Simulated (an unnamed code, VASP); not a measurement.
# ZrSeS (1T-ZrSSe 6 layers, AA) in two plane-wave programs, part 2 of 2

One calculation is typed for both programs; each brings its own data sets. How far apart do they land? The cell is taken from a series of runs on this material, whose earlier steps may have relaxed, scaled, displaced or heated it; both programs get it as it stands.

VASP 6.6.1 and the unnamed code.

So far: The structure; VASP: single point, PBE with D3(BJ).

## (3) the unnamed code: single point, PBE with D3(BJ)

Level of this step: the unnamed code beside VASP: Kohn-Sham DFT, plane waves, PBE with D3(BJ) (unnamed code).

The unnamed code runs on its default PAW (the set named soft_2) files.

The same cell, functional, mesh and smearing now go to the unnamed code, which takes its cutoff from its data sets.

Contents of input.yaml:

```yaml
crystal:
  lattice:
    - [3.6879538401, 0.0, 0.0]
    - [-1.84397692, 3.1938617135, 0.0]
    - [0.0, 0.0, 50.5158721219]
  atoms:
    - { symbol: Se, position: [0.6666666667, 0.3333333333, 0.1781618256] }
    - { symbol: Zr, position: [0.0, 0.0, 0.210869679] }
    - { symbol: S, position: [0.3333333333, 0.6666666667, 0.2386952132] }
    - { symbol: Se, position: [0.6666666667, 0.3333333333, 0.2950245988] }
    - { symbol: Zr, position: [0.0, 0.0, 0.32761795] }
    - { symbol: S, position: [0.3333333333, 0.6666666667, 0.3554525543] }
    - { symbol: Se, position: [0.6666666667, 0.3333333333, 0.4115581242] }
    - { symbol: Zr, position: [0.0, 0.0, 0.44414615] }
    - { symbol: S, position: [0.3333333333, 0.6666666667, 0.4719802949] }
    - { symbol: Se, position: [0.6666666667, 0.3333333333, 0.5280701011] }
    - { symbol: Zr, position: [0.0, 0.0, 0.5606576401] }
    - { symbol: S, position: [0.3333333333, 0.6666666667, 0.5884916463] }
    - { symbol: Se, position: [0.6666666667, 0.3333333333, 0.6446126862] }
    - { symbol: Zr, position: [0.0, 0.0, 0.6772021492] }
    - { symbol: S, position: [0.3333333333, 0.6666666667, 0.7050396455] }
    - { symbol: Se, position: [0.6666666667, 0.3333333333, 0.7613353586] }
    - { symbol: Zr, position: [0.0, 0.0, 0.7939590209] }
    - { symbol: S, position: [0.3333333333, 0.6666666667, 0.8218381744] }
kpoints:
  mp_grid: { grid: [12, 12, 1] }
  band_path:
    path: [[0, 0, 0], [0.5, 0, 0], [0.33333333, 0.33333333, 0], [0, 0, 0]]
    npoints: 16
hamiltonian:
  xc: pbe
  dispersion: d3bj
scf:
  occupations: { method: fermi_dirac, width: 0.02585 }
  convergence: { dr2_threshold: 1.0e-10 }
efield:
  axis: 3
  dipole_correction: true
  ramp_position: 0.97
  ramp_width: 0.06
  amplitude: 0
output:
  dos: { projected: true, e_range: [-6, 5] }
  write_potential: true
  write_density: true
  volumetric_format: npy
  elf: true
```

Run with:

```bash
dft run input.yaml --threads 4 --pin off --max-ram 16384MiB --backend cpu --events-out ev --progress --plain --runs-dir out
```

Numbers of over 12 decimals in the logs are rounded to 6 here.

Log:

```text
Engine: dft, aarch64-unknown-linux-gnu
Pseudopotentials: kind: paw
Pseudopotential: Se, paw, valence charge 16, recommended cutoff 420 eV (normal), Se.paw
Pseudopotential: Zr, paw, valence charge 12, recommended cutoff 420 eV (normal), Zr.paw
Pseudopotential: S, paw, valence charge 6, recommended cutoff 420 eV (normal), S.paw
Functional definition: PBE
  parameter kappa = 0.804
  parameter beta = 0.066725
  exchange = pbe_x(kappa = kappa, mu = beta*pi^2/3)
  correlation = pbe_c(beta = beta)
Crystal: 18 atoms, lattice volume = 595.017 Å³
Basis set: ecut = 420 eV, 11665 PW (Γ)
Bands: 123, of which v1, the nominal top of the filled ones, is band 102 counted from 1 (101 counted from 0)
Symmetry: 6 space group operations
Space group: P3m1 (ITA 156), of the structure as read, at distance tolerance 8.4e-5 Å
k-points: 19 of 144 (time reversal used)
Non-local potential: Se, projectors of the file, l = 0: 2, l = 1: 2, l = 2: 3, l = 3: 1
Non-local potential: Zr, projectors of the file, l = 0: 3, l = 1: 2, l = 2: 2, l = 3: 2
Non-local potential: S, projectors of the file, l = 0: 2, l = 1: 2, l = 2: 2
PAW form: soft (Blöchl's): semilocal exchange-correlation on the pseudo side does not see the compensation charge
PAW one-centre angular grid: Se, 590 points (default); XC on 64 Gauss nodes
PAW one-centre angular grid: Zr, 590 points (default); XC on 64 Gauss nodes
PAW one-centre angular grid: S, 110 points (default); XC on 64 Gauss nodes
Initial density: superposition of atomic densities (neutral atoms: chi_scale 0, normalization atom), corrected by the library's trained network
Initial wavefunctions: pseudopotential atomic-orbital guess
Functional: x = pbe(κ = 0.804, μ = 0.219515), c = pbe(β = 0.066725)
SCF iter   1: F=—  HF=-63362.362370 eV  |F-HF|=—  |Δ(HF+E_count)|=         —  Δρ=1.38e-3  dr2=2.12e-1  ethr=1.77e-3  p=0.042 e·Å  D=1.26e-2 V/Å  ΔV_dip=-0.64 eV  dr2_dipole=1.98e-1  V_vac-E_F(+/−)=5.10/5.74 eV  ⟨swp⟩=5.9  Hψ=8725  notcnv=0  defer=53
efield: sawtooth ramp at fractional position 0.9700 (set: `efield.ramp_position`, or a place that a band, a saddle search or an elastic batch's reference lends), width 0.0600; the density the first Hamiltonian is built on has a dipole p = 0.042 e·Å; the dipole correction subtracts the counter field D = 1.26e-2 V/Å, which shifts the + side's vacuum level by -0.64 eV against the − side's; the planar-averaged density in the ramp window peaks in size at 2.4e-5 e/Å³
preconditioner: auto → LDOS  [metal: Δε(μ)=0.052 eV  Ē_g=7.421 eV  σ=0.026 eV  W_gap=0.41  n_scr=150 (ndim 8)  ℏωp=14.9 eV  f_vac=0.304  D(μ)=1.04/eV (n_scr^D=8)  β→1.0]
SCF iter   2: F=—  HF=-63362.401278 eV  |F-HF|=—  |Δ(HF+E_count)|=   3.89e-2  Δρ=2.65e-3  dr2=4.27e-1  ethr=1.04e-4  p=0.052 e·Å  D=1.59e-2 V/Å  ΔV_dip=-0.80 eV  dr2_dipole=5.46e-2  V_vac-E_F(+/−)=5.32/6.12 eV  ⟨swp⟩=3.0  Hψ=3629  notcnv=0  defer=250
SCF iter   3: F=—  HF=-63362.378493 eV  |F-HF|=—  |Δ(HF+E_count)|=   2.28e-2  Δρ=1.99e-3  dr2=2.40e-1  ethr=1.04e-4  p=0.002 e·Å  D=5.12e-4 V/Å  ΔV_dip=-0.03 eV  dr2_dipole=7.58e-4  V_vac-E_F(+/−)=5.34/5.37 eV  ⟨swp⟩=3.6  Hψ=3640  notcnv=0  defer=239
SCF iter   4: F=—  HF=-63362.361870 eV  |F-HF|=—  |Δ(HF+E_count)|=   1.66e-2  Δρ=1.25e-3  dr2=1.07e-1  ethr=1.04e-4  p=0.011 e·Å  D=3.25e-3 V/Å  ΔV_dip=-0.16 eV  dr2_dipole=2.34e-5  V_vac-E_F(+/−)=5.31/5.48 eV  ⟨swp⟩=2.1  Hψ=2694  notcnv=0  defer=224
SCF iter   5: F=—  HF=-63362.350925 eV  |F-HF|=—  |Δ(HF+E_count)|=   1.09e-2  Δρ=2.95e-4  dr2=8.86e-3  ethr=5.27e-5  p=0.019 e·Å  D=5.84e-3 V/Å  ΔV_dip=-0.29 eV  dr2_dipole=2.14e-3  V_vac-E_F(+/−)=5.33/5.63 eV  ⟨swp⟩=2.3  Hψ=2789  notcnv=0  defer=233
SCF iter   6: F=—  HF=-63362.350108 eV  |F-HF|=—  |Δ(HF+E_count)|=   8.17e-4  Δρ=1.24e-4  dr2=2.70e-3  ethr=4.34e-6  p=0.019 e·Å  D=5.81e-3 V/Å  ΔV_dip=-0.29 eV  dr2_dipole=2.90e-3  V_vac-E_F(+/−)=5.35/5.65 eV  ⟨swp⟩=2.2  Hψ=2787  notcnv=0  defer=227
SCF iter   7: F=—  HF=-63362.349760 eV  |F-HF|=—  |Δ(HF+E_count)|=   3.47e-4  Δρ=1.21e-4  dr2=1.43e-3  ethr=1.32e-6  p=0.016 e·Å  D=4.72e-3 V/Å  ΔV_dip=-0.24 eV  dr2_dipole=1.61e-3  V_vac-E_F(+/−)=5.39/5.62 eV  ⟨swp⟩=1.9  Hψ=2660  notcnv=0  defer=227
SCF iter   8: F=—  HF=-63362.349529 eV  |F-HF|=—  |Δ(HF+E_count)|=   2.32e-4  Δρ=1.07e-4  dr2=5.04e-4  ethr=7.03e-7  p=0.011 e·Å  D=3.30e-3 V/Å  ΔV_dip=-0.17 eV  dr2_dipole=6.26e-4  V_vac-E_F(+/−)=5.43/5.60 eV  ⟨swp⟩=2.2  Hψ=2851  notcnv=0  defer=223
SCF iter   9: F=—  HF=-63362.349483 eV  |F-HF|=—  |Δ(HF+E_count)|=   4.58e-5  Δρ=8.31e-5  dr2=3.71e-4  ethr=2.47e-7  p=0.006 e·Å  D=1.95e-3 V/Å  ΔV_dip=-0.10 eV  dr2_dipole=2.00e-4  V_vac-E_F(+/−)=5.48/5.57 eV  ⟨swp⟩=2.1  Hψ=3303  notcnv=0  defer=218
[...]
SCF 1 converged in 24 iterations: F = -63362.349572 eV  dr2 = 4.02e-11
  greatest PAW one-centre occupation: 1.000 electrons in one spin orbital (limit 2), on the Se atom at site 9 (counted from 0), in its partial waves of l = 2
NSCF: frozen V_eff on 49 k-points
efield: sawtooth ramp at fractional position 0.9700 (kept from the solve that this one continues, or follows in the run), width 0.0600; the density the first Hamiltonian is built on has a dipole p = 0.003 e·Å; the dipole correction subtracts the counter field D = 7.74e-4 V/Å, which shifts the + side's vacuum level by -0.04 eV against the − side's; the planar-averaged density in the ramp window peaks in size at 2.8e-6 e/Å³
WARN: The output density's exchange-correlation potential varies sharply where the density is thin. Do not read a vacuum level from v_tot or v_xc, or from such a field of the output density. On a cell that repeats whose density bears no net charge and no dipole along the vacuum's axis use v_es (v_loc + v_h of the components); under efield.dipole_correction with no amplitude use v_es + v_field, which holds any externa [...]
SCF converged after 24 iterations
Free energy (F): -63362.349572 eV
Harris-Foulkes:  -63362.349572 eV  (|F-HF|=1.09e-10)
Internal energy: -63362.349566 eV  (E = F + TS)
E sigma→0 (E₀):  -63362.349569 eV
Entropy (-TS):   -0.000006 eV (-0.000 meV/atom)
Fermi energy:    4.609550 eV
Dipole field:    D = 0.000775 V/Å  (p = 0.002548 e·Å, saw-weighted, corrected)
Work function:   Φ+ = 5.5051 eV   Φ− = 5.5443 eV
Levels:          The Fermi level and band energies are counted from a zero that moves with the ramp; work functions are not
--- Per-component energies (eV) ---
  E_band       = -3962.171883
  E_kinetic    = 3355.966666
  E_local      = -272475.124246  (includes V_loc(G=0)·N_el)
  E_nonlocal   = -2937.596767
  E_hartree    = 134776.692945
  E_xc         = -2186.320530
  E_vxc        = -2269.813391  (∫ρ·V_xc dr)
  E_paw        = -32787.681246  (= ΣΔE_a)
  E_vpaw       = 810.948529  (= ΣTr[D̂ρ^β])
  E_aug_tail   = -0.003354  (compensation charges beyond the density's cutoff)
  E_efield     = 0.000001  (sawtooth field / dipole correction)
  E_vefield    = 0.064089  (∫n·V_field dr)
  E_ewald      = 108898.235720
  E_disp       = -6.518755  (pairwise vdW)
  E_smearing   = -0.000006  (= −TS)
  E_closure    = 0.000000  (closes the sum)
  Σ components = -63362.349572   (vs F -63362.349572, Δ=0.00e0)
--- Band table (eV; the first three rows and the last of 19) ---
  k-point 0: bands = [... 98 lower, 4.3685, 4.3685, 4.3983, 4.3983, 5.5573, 5.5573, 5.5682, 5.5682, ... 17 higher]
  k-point 1: bands = [... 98 lower, 4.0944, 4.1393, 4.1693, 4.2503, 5.6209, 5.6347, 5.6504, 5.6637, ... 17 higher]
  k-point 2: bands = [... 98 lower, 3.7575, 3.7890, 3.9524, 4.1055, 5.5309, 5.5393, 5.5430, 5.5505, ... 17 higher]
  k-point 18: bands = [... 98 lower, 2.3355, 2.4073, 2.5376, 2.6230, 6.3487, 6.3608, 6.3744, 6.3869, ... 17 higher]
```

Wall time 3.5 min (4 threads of Arm Neoverse V1, shared host); peak memory 3.6 GiB.

The column dr2 measures how far the density is from self-consistency, as an energy; F and HF (Harris–Foulkes) agree once it is small.

## (4) Differences

Known differences besides the potentials themselves: the data sets hold 204 valence electrons in the unnamed code (on its default PAW (the set named soft_2) files) and 144 in VASP; the cutoff is 420 eV in the unnamed code and 400 eV in VASP. Total energies have different zeros and are not compared.

Both answers:

| quantity | unnamed code | VASP | difference |
| --- | --- | --- | --- |
| gap on the k mesh (eV) | 0.435 | 0.153 | +0.282 |

A gap on the mesh is an upper bound, since the band edges may lie between its points. VASP's last cycles still show a density residual of 7e-03, so its state may not be settled. Where the cell holds vacuum, a pressure given here is an average over it and none of the material.

## (5) Outcome

```
difference in gap on the k mesh (single point, PBE with D3(BJ)) : 0.28 eV
```

In words: The difference in gap on the k mesh is 0.28 eV (single point, PBE with D3(BJ)), beyond the 0.08 eV picked in this series as the mark of a large difference. The data sets hold unlike numbers of valence electrons (204 in the unnamed code and 144 in VASP), so part of the differences may come from the potentials. What causes the difference of the single point, PBE with D3(BJ) pair stays open here. How closely two codes agree says nothing of how well the functional describes the real material.

## A fault in the set-up: the electronic cycle stopped too early

The run discussed here is from an earlier part, so its input isn't shown above.

The electronic cycle of VASP's single point of ZrSeS at PBE with D3(BJ) ended like this:

```text
DAV:  51    -0.122773032660E+03    0.16760E-03   -0.45118E-05  5378   0.649E-02    0.625E-02
DAV:  52    -0.122773032930E+03   -0.27035E-06   -0.47354E-05  3370   0.130E-02    0.678E-02
DAV:  53    -0.122773032943E+03   -0.12407E-07   -0.23688E-06  2988   0.368E-03
```

It met EDIFF = 1e-06 eV while the density's residual, rms(c) in the last column, was still 0.0068. EDIFF only tests the change in energy from one step to the next, and that can pause while the density is still moving.

The rerun has a tighter EDIFF. Changes to INCAR:

```diff
-EDIFF = 1E-06
+EDIFF = 1E-09
-NELM = 120
+NELM = 300
```

VASP rounds the bands to 92 for these ranks. Before and after:

| run | EDIFF (eV) | last rms(c) | gap (eV) |
| --- | --- | --- | --- |
| first run | 1e-06 | 6.8e-03 | 0.153 |
| the same again | 1e-06 | 1.4e-02 | 0.179 |
| test | 1e-08 | 2.9e-03 | 0.409 |
| rerun | 1e-09 | 1.6e-03 | 0.413 |

The last two rows agree within 0.004 eV, so these results are converged in this setting to about that. The first run was on 4 MPI ranks of Intel Xeon Platinum 8488C (Sapphire Rapids), shared host. The new runs used another build of VASP 6.6.1, on 16 MPI ranks of AMD EPYC (Zen 4) in a virtual machine, shared host.

The gap goes from 0.153 to 0.413 eV (+170.0 %). These values supersede the first ones. Other numbers and conclusions above still rest on the first settings, and may be off too.

Beside the unnamed code, whose run is unchanged (differences are the unnamed code less VASP):

| quantity | unnamed code | VASP, first | VASP, rerun | difference, first | difference, rerun |
| --- | --- | --- | --- | --- | --- |
| gap (eV) | 0.435 | 0.153 | 0.413 | +0.282 | +0.022 |

The rerun lies closer to the unnamed code, so VASP's set-up was at least part of the first difference there.

[Lines on the potential files, build, host, timing and source positions are cut from VASP's logs without a mark.]

[Logs are printed without paths, hosts, clocks, repeated set-up lines and the standing remarks that a program may print on its own settings, such as how far it seeks lower states.]

[Hosts, paths, dates, database ids (printed as entryN), source tags and the programs' standing remarks are cut or masked in the printed files.]

[VASP runs that did not converge can be left out without a line of their own.]
